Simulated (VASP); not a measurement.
Here is a VASP 6.6.1 calculation.

The input INCAR:

```
SYSTEM = Ti5B12
ALGO     = Normal         ! electronic algorithm
EDIFF    = 1E-6           ! SCF threshold, eV
ENCUT    = 420            ! plane-wave cutoff, eV
GGA      = PE             ! functional
GGA_COMPAT= .False.      
ISIF     = 2              ! what is computed and relaxed
ISMEAR   = -1             ! smearing method
LASPH    = .True.         ! aspherical terms in the spheres
LCHARG   = .False.        ! write CHGCAR
LREAL    = .False.        ! projectors in reciprocal space
LWAVE    = .False.        ! write WAVECAR
NBANDS   = 62             ! bands
NELM     = 120            ! most SCF steps
PREC     = Accurate       ! precision mode
SIGMA    = 1.0            ! smearing width, eV
```

Contents of KPOINTS:

```
k-points
0
Gamma
  4 4 3
  0 0 0
```

Contents of POSCAR:

```
Ti5B12
1.0
    4.6051018700      2.6587568600      0.0000000000
   -4.6051019200      2.6587567800      0.0000000000
    0.0000000000      0.0000000000      6.7380527600
Ti B
5 12
Direct
   -0.0029175448     -0.0077235187     -0.0005430352
    0.3397749355      0.6776614818     -0.0005430352
    0.6694290905      0.3349685161     -0.0006573116
    0.1729351864      0.3349687318      0.4991586026
    0.6716563669      0.3349693487      0.4995826124
    0.0031397843      0.6680212686      0.2495962943
    0.3441681583      0.3349687925      0.2129725087
    0.6700875059      0.0019164020      0.2495965912
   -0.0067428469      0.3349688085      0.2150202813
    0.3342839614      0.0023929320      0.2499207204
    0.6668601712      0.6675450565      0.2499207204
    0.0031904633      0.6680593528      0.7493580386
    0.3440756430      0.3349687833      0.7857700420
    0.6701002041      0.0018785041      0.7493577417
   -0.0064936288      0.3349689550      0.7836062121
    0.3343301755      0.0023542403      0.7490549837
    0.6669451688      0.6675838010      0.7490549837
```

Potentials or basis: VASP PAW PBE potentials, release 64 (Ti_sv, B).

Run with:

```bash
$ cat potpaw_PBE.64/Ti_sv/POTCAR potpaw_PBE.64/B/POTCAR > POTCAR
$ mpirun -np 1 vasp_std > vasp.out
```

Estimate the largest force.

0.030 eV/Å.

What does it give for the band gap on the k mesh?

Zero (bands 48 and 49 overlap by 0.50 eV).

Predict the pressure.

4.2 GPa.

Stress tensor (GPa, compression positive):
```
 0.71  2.20  0.00
 2.20 -1.83  0.00
 0.00  0.00 13.58
```

Caveat: so wide a smearing shifts energies and pressures.

The PBE single point behind this (17 atoms in its input) took 14 min of wall time on one MPI rank of Intel Xeon 8259CL. The host was shared with other jobs.

Follow-up:

There is a warning in the output of the VASP run above:

```
Your highest band is occupied at some k-points! Unless you are
performing a calculation for an insulator or semiconductor, without
unoccupied bands, you have included TOO FEW BANDS!! Please increase
the parameter NBANDS in file INCAR to ensure that the highest band
is unoccupied at all k-points. It is always recommended to include
a few unoccupied bands to accelerate the convergence of
molecular-dynamics runs (even for insulators or semiconductors),
since the presence of unoccupied bands improves wavefunction
prediction and helps to suppress 'band-crossings'.
```

With 62 bands the highest one wasn't always empty. A run without an empty band can't tell whether further states should be occupied, and if they should, its results are off.

The run was repeated with this line in the INCAR, all else as before:

```
NBANDS = 87
```

The warning no longer appears.

|  | first run | second run |
| --- | --- | --- |
| energy per atom, σ → 0 (eV) | -7.4997 | -7.4747 |
| pressure (GPa) | 4.16 | 5.46 |
| largest force on an atom (eV/Å) | 0.030 | 0.032 |

With the change the energy per atom rises by 0.0250 eV and the pressure rises by 1.30 GPa. As far as this setting goes, the second run's values are the better ones. The other settings and the input cell are as before, and weren't tested.

Both runs used VASP 6.6.1, the later one in a build with local bug fixes that don't change this comparison. The second took 6.8 min on one core of an Intel Xeon Platinum 8375C, on a shared host.
